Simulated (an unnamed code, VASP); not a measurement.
# GeCl2 in two plane-wave programs

Aim: how closely do two programs agree when they are given the same cell, functional and k mesh? The cell is taken from a series of runs on this material, whose earlier steps may have relaxed, scaled, displaced or heated it; both programs get it as it stands.

Method: plane waves, with VASP 6.6.1 beside it; PBE, in the unnamed code.

### Step 1. Set-up

The cell holds 3 atoms: 1 Ge and 2 Cl. Cell: a = 3.939 Å, b = 3.939 Å, c = 29.200 Å, α = 90.0°, β = 90.0°, γ = 120.0°. Vacuum lies along c.

### Step 2. VASP: zone-centre phonons, PBE

Second derivatives magnify differences that forces hide, and they need a tight electronic threshold.

Lines of VASP's logs that name or quote its potential files are left out.

INCAR

```
SYSTEM = GeCl2
PREC = Accurate
ENCUT = 500
EDIFF = 1E-08
NELM = 120
ISMEAR = 0
SIGMA = 0.01
LREAL = .FALSE.
ALGO = Normal
GGA = PE
NBANDS = 20
LORBIT = 11
LWAVE = .FALSE.
LCHARG = .FALSE.
ISIF = 2
LDIPOL = .TRUE.
IDIPOL = 3
DIPOL = 0.5 0.5 0.342
LVHAR = .TRUE.
IBRION = 8
LASPH = .TRUE.
GGA_COMPAT = .FALSE.
EFERMI = MIDGAP
NELMDL = -8
KPAR = 2
```

POSCAR

```
GeCl2
1.0
    3.9388706285      0.0000000000      0.0000000000
   -1.9694353142      3.4111620265      0.0000000000
    0.0000000000      0.0000000000     29.2000000000
Ge Cl
1 2
Direct
    0.0000000000      0.0000000000      0.3424657534
    0.3333333333      0.6666666667      0.3928477718
    0.6666666667      0.3333333333      0.2920837351
```

KPOINTS

```
Automatic mesh
0
Gamma
9 9 1
0 0 0
```

Potentials, in the order of the species: Ge_d and Cl (PBE family, release 64).

Run with:

```sh
mpirun -np 2 vasp_std
```

Numbers of over 12 decimals in the logs are rounded to 6 here.

The program printed:

```text
[banner, memory and clock lines left out]
running    2 mpi-ranks, on    1 nodes
 distrk:  each k-point on    1 cores,    2 groups
 distr:  one band on    1 cores,    1 groups

 POSCAR found type information on POSCAR GeCl
 POSCAR found :  2 types and       3 ions
 LDA part: xc-table for (Slater+PW92), standard interpolation
 POSCAR, INCAR and KPOINTS ok, starting setup
 FFT: planning ... GRIDC
 FFT: planning ... GRID_SOFT
 FFT: planning ... GRID
 WAVECAR not read
 entering main loop
       N       E                     dE             d eps       ncg     rms          rms(c)
DAV:   1     0.221665521087E+03    0.22167E+03   -0.11355E+04   560   0.116E+03
DAV:   2     0.282754357827E+02   -0.19339E+03   -0.18586E+03   676   0.234E+02
DAV:   3    -0.923330761582E+01   -0.37509E+02   -0.36820E+02   608   0.117E+02
DAV:   4    -0.108642534398E+02   -0.16309E+01   -0.16231E+01   612   0.335E+01
DAV:   5    -0.109164029688E+02   -0.52150E-01   -0.52144E-01   676   0.596E+00
DAV:   6    -0.109170620636E+02   -0.65909E-03   -0.65908E-03   736   0.602E-01
DAV:   7    -0.109170868021E+02   -0.24738E-04   -0.24738E-04   692   0.941E-02
DAV:   8    -0.109170883452E+02   -0.15432E-05   -0.15430E-05   744   0.209E-02    0.531E+00
DAV:   9    -0.104767463535E+02    0.44034E+00   -0.13238E+00   636   0.708E+00    0.329E+00
DAV:  10    -0.104777378450E+02   -0.99149E-03   -0.26045E-01   632   0.252E+00    0.151E+00
DAV:  11    -0.104808113023E+02   -0.30735E-02   -0.46939E-02   608   0.198E+00    0.221E-01
DAV:  12    -0.104799991875E+02    0.81211E-03   -0.54530E-03   672   0.628E-01    0.115E-01
DAV:  13    -0.104803835150E+02   -0.38433E-03   -0.49025E-04   556   0.134E-01    0.594E-02
DAV:  14    -0.104807296599E+02   -0.34614E-03   -0.15757E-04   564   0.885E-02    0.177E-02
[...]
DAV:  22    -0.104811226760E+02   -0.87883E-06   -0.60632E-08   464   0.991E-04    0.202E-04
DAV:  23    -0.104811228516E+02   -0.17558E-06   -0.13301E-08   512   0.532E-04    0.283E-04
DAV:  24    -0.104811231845E+02   -0.33287E-06   -0.88751E-09   436   0.534E-04    0.688E-05
DAV:  25    -0.104811233353E+02   -0.15083E-06   -0.81178E-10   456   0.193E-04    0.753E-05
DAV:  26    -0.104811234884E+02   -0.15305E-06   -0.59708E-10   404   0.225E-04    0.333E-05
DAV:  27    -0.104811235299E+02   -0.41506E-07    0.64513E-10   416   0.898E-05    0.238E-05
DAV:  28    -0.104811235468E+02   -0.16895E-07    0.75880E-10   372   0.609E-05    0.570E-06
DAV:  29    -0.104811235532E+02   -0.63997E-08    0.78913E-10   324   0.438E-05
   1 F= -.10481124E+02 E0= -.10481124E+02  d E =0.000000E+00
 Linear response reoptimize wavefunctions to high precision
DAV:   1    -0.104811235563E+02   -0.31914E-08    0.78667E-10   392   0.354E-05
DAV:   2    -0.104811235564E+02   -0.92768E-10    0.81117E-10   356   0.220E-05
 Linear response DOF=           4
 Linear response progress:
  Degree of freedom:   1/  4
       N       E                     dE             d eps       ncg     rms          rms(c)
RMM:   1    -0.187964641996E+00   -0.18796E+00    0.32589E+00  1152   0.353E+01
RMM:   2    -0.192878807368E+00   -0.49142E-02   -0.10663E-02  1899   0.717E-01    0.828E-02
RMM:   3    -0.192653656410E+00    0.22515E-03   -0.92797E-04  2005   0.236E-01    0.465E-02
RMM:   4    -0.192275511455E+00    0.37814E-03   -0.18002E-04  2069   0.118E-01    0.998E-03
RMM:   5    -0.192275411369E+00    0.10009E-06   -0.29731E-05  2204   0.465E-02    0.337E-03
RMM:   6    -0.192294472958E+00   -0.19062E-04   -0.54136E-06  2175   0.197E-02    0.696E-04
RMM:   7    -0.192298736613E+00   -0.42637E-05   -0.18101E-06  2234   0.932E-03    0.486E-04
RMM:   8    -0.192300118845E+00   -0.13822E-05    0.79090E-07  2183   0.466E-03    0.163E-04
RMM:   9    -0.192301897136E+00   -0.17783E-05    0.63465E-07  2266   0.248E-03    0.102E-04
RMM:  10    -0.192302655352E+00   -0.75822E-06    0.62192E-07  2309   0.126E-03    0.825E-05
RMM:  11    -0.192303493389E+00   -0.83804E-06    0.43191E-07  2310   0.753E-04    0.127E-05
RMM:  12    -0.192303281531E+00    0.21186E-06    0.31819E-07  2183   0.472E-04    0.405E-05
RMM:  13    -0.192303431541E+00   -0.15001E-06    0.19807E-07  2320   0.306E-04    0.345E-05
RMM:  14    -0.192303395297E+00    0.36245E-07    0.13121E-07  2289   0.208E-04    0.461E-05
RMM:  15    -0.192303681913E+00   -0.28662E-06    0.77480E-08  2174   0.159E-04    0.162E-05
RMM:  16    -0.192303714145E+00   -0.32232E-07    0.71236E-08  2395   0.107E-04    0.155E-05
RMM:  17    -0.192303724273E+00   -0.10127E-07    0.49445E-08  2221   0.762E-05    0.165E-05
RMM:  18    -0.192303714225E+00    0.10048E-07    0.38670E-08  1927   0.564E-05    0.191E-05
RMM:  19    -0.192303794107E+00   -0.79882E-07    0.24064E-08  2320   0.484E-05    0.109E-05
RMM:  20    -0.192303875456E+00   -0.81349E-07    0.17760E-08  2459   0.408E-05    0.235E-06
RMM:  21    -0.192303895679E+00   -0.20223E-07    0.13132E-08  2325   0.295E-05    0.720E-07
RMM:  22    -0.192303905083E+00   -0.94040E-08    0.95531E-09  1990   0.237E-05    0.412E-07
 first order change of Fermi-energy   0.13974E-04
 force on displaced ion       1 direction 1 :   0.091   0.000   0.000
 Linear response progress:
  Degree of freedom:   2/  4
       N       E                     dE             d eps       ncg     rms          rms(c)
RMM:   1    -0.214825418187E+00   -0.21483E+00    0.38838E+00   593   0.382E+01
RMM:   2    -0.219760517934E+00   -0.49351E-02   -0.35491E-02  1006   0.112E+00    0.379E-01
RMM:   3    -0.203148045046E+00    0.16612E-01   -0.14394E-02   982   0.579E-01    0.243E-01
RMM:   4    -0.202123557077E+00    0.10245E-02   -0.23069E-03  1030   0.214E-01    0.132E-01
RMM:   5    -0.201608757464E+00    0.51480E-03   -0.15059E-03  1018   0.146E-01    0.506E-02
RMM:   6    -0.201729104086E+00   -0.12035E-03   -0.29715E-04  1083   0.659E-02    0.258E-02
RMM:   7    -0.201884456077E+00   -0.15535E-03   -0.83023E-05  1028   0.380E-02    0.662E-03
RMM:   8    -0.201920474244E+00   -0.36018E-04   -0.24700E-05  1029   0.180E-02    0.398E-03
RMM:   9    -0.201964529164E+00   -0.44055E-04   -0.13220E-05  1052   0.112E-02    0.285E-03
RMM:  10    -0.201987785667E+00   -0.23257E-04   -0.62124E-06  1032   0.713E-03    0.102E-03
RMM:  11    -0.201993037046E+00   -0.52514E-05   -0.23416E-06  1054   0.349E-03    0.582E-04
RMM:  12    -0.201992392578E+00    0.64447E-06   -0.20208E-06  1023   0.269E-03    0.279E-04
RMM:  13    -0.201990190557E+00    0.22020E-05   -0.71163E-07  1113   0.107E-03    0.176E-04
RMM:  14    -0.201987278408E+00    0.29121E-05    0.98776E-07  1037   0.934E-04    0.822E-05
RMM:  15    -0.201985763635E+00    0.15148E-05    0.95261E-07  1062   0.403E-04    0.963E-05
RMM:  16    -0.201983779766E+00    0.19839E-05    0.39699E-07  1007   0.285E-04    0.435E-05
RMM:  17    -0.201983415234E+00    0.36453E-06    0.73154E-08  1054   0.107E-04    0.310E-05
RMM:  18    -0.201983011670E+00    0.40356E-06    0.62234E-08   999   0.928E-05    0.843E-06
RMM:  19    -0.201982965569E+00    0.46102E-07    0.75856E-08  1069   0.392E-05    0.484E-06
RMM:  20    -0.201982916097E+00    0.49471E-07    0.85854E-09   997   0.395E-05    0.191E-06
RMM:  21    -0.201982912109E+00    0.39890E-08    0.36795E-09  1062   0.187E-05    0.176E-06
 first order change of Fermi-energy   0.33874E+00
 force on displaced ion       1 direction 3 :  -0.000  -0.000   7.051
 Linear response progress:
  Degree of freedom:   3/  4
       N       E                     dE             d eps       ncg     rms          rms(c)
RMM:   1    -0.188417022873E+00   -0.18842E+00    0.21728E-02  3760   0.223E+00
RMM:   2    -0.188081357011E+00    0.33567E-03   -0.92712E-03  3166   0.550E-01    0.831E-02
RMM:   3    -0.188569720803E+00   -0.48836E-03   -0.33063E-04  3165   0.115E-01    0.371E-02
RMM:   4    -0.188903438394E+00   -0.33372E-03   -0.34890E-05  3263   0.349E-02    0.107E-02
RMM:   5    -0.189005574384E+00   -0.10214E-03   -0.35780E-06  3433   0.128E-02    0.441E-03
RMM:   6    -0.188981180843E+00    0.24394E-04   -0.92186E-07  3369   0.484E-03    0.145E-03
RMM:   7    -0.188992231827E+00   -0.11051E-04    0.70681E-07  3313   0.142E-03    0.870E-04
RMM:   8    -0.188994843115E+00   -0.26113E-05    0.51198E-07  3457   0.660E-04    0.122E-04
RMM:   9    -0.188993718636E+00    0.11245E-05    0.10888E-06  3460   0.186E-04    0.429E-05
RMM:  10    -0.188992984346E+00    0.73429E-06   -0.43320E-07  3394   0.119E-04    0.181E-05
RMM:  11    -0.188993167309E+00   -0.18296E-06   -0.59048E-07  3558   0.596E-05    0.128E-05
RMM:  12    -0.188993243164E+00   -0.75855E-07    0.10604E-07  3520   0.441E-05    0.157E-06
RMM:  13    -0.188993249782E+00   -0.66185E-08    0.10809E-07  3248   0.384E-05    0.633E-07
RMM:  14    -0.188993250468E+00   -0.68522E-09    0.28699E-08  2648   0.371E-05    0.249E-07
 first order change of Fermi-energy   0.24578E-04
 force on displaced ion       2 direction 1 :  -1.415  -0.000   0.001
 Linear response progress:
  Degree of freedom:   4/  4
       N       E                     dE             d eps       ncg     rms          rms(c)
RMM:   1    -0.251942070614E+00   -0.25194E+00   -0.16020E-01  1140   0.233E+00
RMM:   2    -0.222169176982E+00    0.29773E-01   -0.19106E-02   957   0.709E-01    0.177E-01
RMM:   3    -0.221073429993E+00    0.10957E-02   -0.23988E-03   906   0.230E-01    0.727E-02
RMM:   4    -0.221096407909E+00   -0.22978E-04   -0.25049E-04   995   0.791E-02    0.336E-02
RMM:   5    -0.221259602622E+00   -0.16319E-03   -0.54602E-05   990   0.322E-02    0.154E-02
RMM:   6    -0.221418329409E+00   -0.15873E-03   -0.13095E-05   998   0.172E-02    0.735E-03
RMM:   7    -0.221514699133E+00   -0.96370E-04   -0.28364E-06  1013   0.787E-03    0.247E-03
RMM:   8    -0.221567170831E+00   -0.52472E-04   -0.15414E-06   944   0.408E-03    0.106E-03
RMM:   9    -0.221595657202E+00   -0.28486E-04   -0.70215E-07   993   0.242E-03    0.567E-04
RMM:  10    -0.221623887430E+00   -0.28230E-04   -0.11227E-06   999   0.262E-03    0.275E-04
RMM:  11    -0.221627304203E+00   -0.34168E-05   -0.92049E-07   994   0.116E-03    0.177E-04
RMM:  12    -0.221630499830E+00   -0.31956E-05   -0.39280E-06  1055   0.778E-04    0.884E-05
RMM:  13    -0.221628824838E+00    0.16750E-05   -0.15176E-07  1014   0.534E-04    0.643E-05
RMM:  14    -0.221626926855E+00    0.18980E-05   -0.70277E-07  1061   0.356E-04    0.329E-05
[...]
RMM:  19    -0.221623576500E+00    0.41471E-07    0.94712E-08  1011   0.694E-05    0.151E-06
RMM:  20    -0.221623626247E+00   -0.49747E-07   -0.37476E-08   943   0.509E-05    0.664E-07
RMM:  21    -0.221623682888E+00   -0.56641E-07    0.51133E-08   968   0.530E-05    0.546E-07
RMM:  22    -0.221623727552E+00   -0.44664E-07   -0.85416E-08   965   0.499E-05    0.585E-07
RMM:  23    -0.221623764375E+00   -0.36823E-07    0.90732E-08   958   0.483E-05    0.381E-07
RMM:  24    -0.221623780276E+00   -0.15901E-07    0.11931E-07   804   0.471E-05    0.169E-07
RMM:  25    -0.221623792763E+00   -0.12487E-07   -0.14884E-08   849   0.472E-05    0.220E-07
RMM:  26    -0.221623796605E+00   -0.38422E-08   -0.15902E-08   725   0.469E-05    0.107E-07
 first order change of Fermi-energy  -0.64984E+00
 force on displaced ion       2 direction 3 :  -0.000   0.000  -8.092
 Linear response finished
```

From OUTCAR (step 2):

```text
ion  position               nearest neighbor table
   1  0.000  0.000  0.342-   3 2.71   3 2.71   3 2.71   2 2.71   2 2.71   2 2.71
   2  0.333  0.667  0.393-   1 2.71   1 2.71   1 2.71
   3  0.667  0.333  0.292-   1 2.71   1 2.71   1 2.71

  LATTYP: Found a hexagonal cell.
 ALAT       =     3.9388706285
 C/A-ratio  =     7.4132924775

 Subroutine GETGRP returns: Found 12 space group operations
 (whereof  6 operations were pure point group operations)

The static configuration has the point symmetry C_3v.
 The point group associated with its full space group is D_3d.

 Found     12 irreducible k-points:

   k-points           NKPTS =     12   k-points in BZ     NKDIM =     12   number of bands    NBANDS=     20

   dimension x,y,z NGX =    30 NGY =   30 NGZ =  216
   dimension x,y,z NGXF=    60 NGYF=   60 NGZF=  432

   ENCUT  =  500.0 eV  36.75 Ry    6.06 a.u.   7.18  7.18 53.24*2*pi/ulx,y,z

   NELECT =      28.0000    total number of electrons

 k-points in reciprocal lattice and weights: Automatic mesh
   0.00000000  0.00000000  0.00000000       0.012
   0.11111111 -0.00000000  0.00000000       0.074
   0.22222222  0.00000000  0.00000000       0.074
   0.33333333  0.00000000  0.00000000       0.074
   0.44444444  0.00000000  0.00000000       0.074
   0.11111111  0.11111111  0.00000000       0.074
   0.22222222  0.11111111  0.00000000       0.148
   0.33333333  0.11111111  0.00000000       0.148
   0.44444444  0.11111111  0.00000000       0.074
   0.22222222  0.22222222  0.00000000       0.074
   0.33333333  0.22222222  0.00000000       0.148
   0.33333333  0.33333333  0.00000000       0.025

 dipolmoment           0.000000      0.000000     -0.000000 electrons x Angstroem

 average (electrostatic) potential at core
       1 -83.9907       2 -99.8628       3 -99.8628

  Total       -0.0443855     -0.0443855     -0.0416107     -0.0000000      0.0000000      0.0000000
  in kB       -0.1812569     -0.1812569     -0.1699255     -0.0000000      0.0000000      0.0000000
  external PRESSURE =      -0.1774798 kB  Pullay stress =       0.0000000 kB

  energy-cutoff  :      500.00
  volume of cell :      392.33
      direct lattice vectors                 reciprocal lattice vectors
     3.938870629  0.000000000  0.000000000     0.253879879  0.146577617  0.000000000
    -1.969435314  3.411162026  0.000000000     0.000000000  0.293155233  0.000000000
     0.000000000  0.000000000 29.200000000     0.000000000  0.000000000  0.034246575

 POSITION                                       TOTAL-FORCE (eV/Angst)
 -----------------------------------------------------------------------------------
      0.00000      0.00000     10.00000         0.000000     -0.000000      0.000000
     -0.00000      2.27411     11.47115         0.000000     -0.000000      0.000779
      1.96944      1.13705      8.52885        -0.000000      0.000000     -0.000779
 -----------------------------------------------------------------------------------
    total drift:                               -0.000000     -0.000000      0.000062

 Eigenvectors and eigenvalues of the dynamical matrix
 ----------------------------------------------------

   1 f  =    9.269981 THz    58.245011 2PiTHz  309.213297 cm-1    38.337546 meV
             X         Y         Z           dx          dy          dz
      0.000000  0.000000 10.000000    -0.000000   -0.000000   -0.240185
     -0.000000  2.274108 11.471155     0.000000    0.000000    0.686408
      1.969435  1.137054  8.528845    -0.000000   -0.000000    0.686408

   2 f  =    5.687679 THz    35.736742 2PiTHz  189.720557 cm-1    23.522341 meV
             X         Y         Z           dx          dy          dz
      0.000000  0.000000 10.000000    -0.000000   -0.000000    0.000000
     -0.000000  2.274108 11.471155     0.000000    0.000000    0.707107
      1.969435  1.137054  8.528845    -0.000000   -0.000000   -0.707107

   3 f  =    4.456838 THz    28.003140 2PiTHz  148.664120 cm-1    18.431993 meV
             X         Y         Z           dx          dy          dz
      0.000000  0.000000 10.000000     0.000000    0.000000    0.000000
     -0.000000  2.274108 11.471155     0.506839    0.493066   -0.000000
      1.969435  1.137054  8.528845    -0.506839   -0.493066    0.000000

   4 f  =    4.456838 THz    28.003140 2PiTHz  148.664120 cm-1    18.431993 meV
             X         Y         Z           dx          dy          dz
      0.000000  0.000000 10.000000     0.000000    0.000000   -0.000000
     -0.000000  2.274108 11.471155     0.493066   -0.506839    0.000000
      1.969435  1.137054  8.528845    -0.493066    0.506839   -0.000000

   5 f  =    0.025168 THz     0.158136 2PiTHz    0.839519 cm-1     0.104087 meV
             X         Y         Z           dx          dy          dz
      0.000000  0.000000 10.000000    -0.543603   -0.491238    0.000000
     -0.000000  2.274108 11.471155    -0.357049   -0.322655   -0.000000
      1.969435  1.137054  8.528845    -0.357049   -0.322655    0.000000

   6 f  =    0.025168 THz     0.158136 2PiTHz    0.839519 cm-1     0.104087 meV
             X         Y         Z           dx          dy          dz
      0.000000  0.000000 10.000000    -0.491238    0.543603   -0.000000
     -0.000000  2.274108 11.471155    -0.322655    0.357049    0.000000
      1.969435  1.137054  8.528845    -0.322655    0.357049   -0.000000

   7 f/i=    0.813832 THz     5.113457 2PiTHz   27.146509 cm-1     3.365737 meV
             X         Y         Z           dx          dy          dz
      0.000000  0.000000 10.000000     0.474519   -0.487865   -0.000000
     -0.000000  2.274108 11.471155    -0.361225    0.371384    0.000000
      1.969435  1.137054  8.528845    -0.361225    0.371384   -0.000000

   8 f/i=    0.813832 THz     5.113457 2PiTHz   27.146509 cm-1     3.365737 meV
             X         Y         Z           dx          dy          dz
      0.000000  0.000000 10.000000     0.487865    0.474519    0.000000
     -0.000000  2.274108 11.471155    -0.371384   -0.361225   -0.000000
      1.969435  1.137054  8.528845    -0.371384   -0.361225    0.000000

   9 f/i=    5.517772 THz    34.669185 2PiTHz  184.053070 cm-1    22.819662 meV
             X         Y         Z           dx          dy          dz
      0.000000  0.000000 10.000000     0.000000    0.000000   -0.970727
     -0.000000  2.274108 11.471155    -0.000000   -0.000000   -0.169837
      1.969435  1.137054  8.528845    -0.000000   -0.000000   -0.169837

 ELASTIC MODULI CONTR FROM IONIC RELAXATION (kBar)
 Direction    XX          YY          ZZ          XY          YZ          ZX
 --------------------------------------------------------------------------------
 XX        -166.4150   -146.4346   -188.3058     -0.0000     24.0707      0.0000
 YY        -146.4346   -166.4150   -188.3058     -0.0000    -24.0707     -0.0000
 ZZ        -188.3058   -188.3058   -226.6846     -0.0000      0.0000     -0.0000
 XY          -0.0000     -0.0000     -0.0000     -9.9902     -0.0000     21.5571
 YZ          24.0707    -24.0707      0.0000     -0.0000    -57.9969     -0.0000
 ZX           0.0000     -0.0000     -0.0000     21.5571     -0.0000    -46.5165
 --------------------------------------------------------------------------------

 vacuum level on the upper side and lower side of the slab         1.623         1.623
```

The gap is read on the k-mesh alone, so it is an upper bound where the band edges lie off the mesh. Energies printed during the response cycles are not total energies of the cell.

### Rerun: the dipole correction in a response run

The input of VASP's phonon run in step 2 combines linear response (IBRION = 8) with the dipole correction (LDIPOL). VASP doesn't warn of that, but in this version the combination can spoil the modes that move atoms along the normal. The modes show it: a free slab can be moved in any direction at no cost, so three of them must be zero, yet only two lie within 10 cm⁻¹ of zero.

The rerun leaves the dipole correction out. Changes to INCAR:

```diff
-LDIPOL = .TRUE.
-IDIPOL = 3
-DIPOL = 0.5 0.5 0.342
-LVHAR = .TRUE.
```

The runs side by side:

| run | LDIPOL |
| --- | --- |
| first run | on |
| rerun | off |
| finite displacements | on |

The modes in cm⁻¹, with imaginary ones negative and each column sorted, so that a row need not be the same vibration throughout:

| no. | first run | rerun | finite displacements |
| --- | --- | --- | --- |
| 1 | -184.1 | -27.2 | -28.4 |
| 2 | -27.1 | -27.2 | -28.4 |
| 3 | -27.1 | -1.1 | -1.0 |
| 4 | 0.8 | 0.8 | 0.8 |
| 5 | 0.8 | 0.8 | 0.8 |
| 6 | 148.7 | 148.7 | 148.5 |
| 7 | 148.7 | 148.7 | 148.5 |
| 8 | 189.7 | 189.1 | 189.0 |
| 9 | 309.2 | 244.0 | 245.7 |

Finite displacements (IBRION = 6) are an independent check, and do work with the dipole correction. Row by row, the rerun and that check differ by at most 1.8 cm⁻¹. Differences are taken before rounding. The first run was on 2 MPI ranks of Intel Xeon Platinum 8488C (Sapphire Rapids), shared host. The new runs used another build of VASP 6.6.1, on 8 MPI ranks of AMD EPYC (Zen 5) in a virtual machine, shared host.

Row by row, the first run and the rerun differ most at no. 1 (-184.1 against -27.2 cm⁻¹), no. 3 (-27.1 against -1.1 cm⁻¹) and no. 9 (309.2 against 244.0 cm⁻¹). The new values replace the first ones. The other numbers above are still those of the first settings.

(Part 1 of 2 ends here.)

[Lines on the potential files, build, host, timing and source positions are cut from VASP's logs without a mark.]

[Logs are printed without paths, hosts, clocks, repeated set-up lines and the standing remarks that a program may print on its own settings, such as how far it seeks lower states.]

[Hosts, paths, dates, database ids (printed as entryN), source tags and the programs' standing remarks are cut or masked in the printed files.]

[VASP runs that did not converge can be left out without a line of their own.]
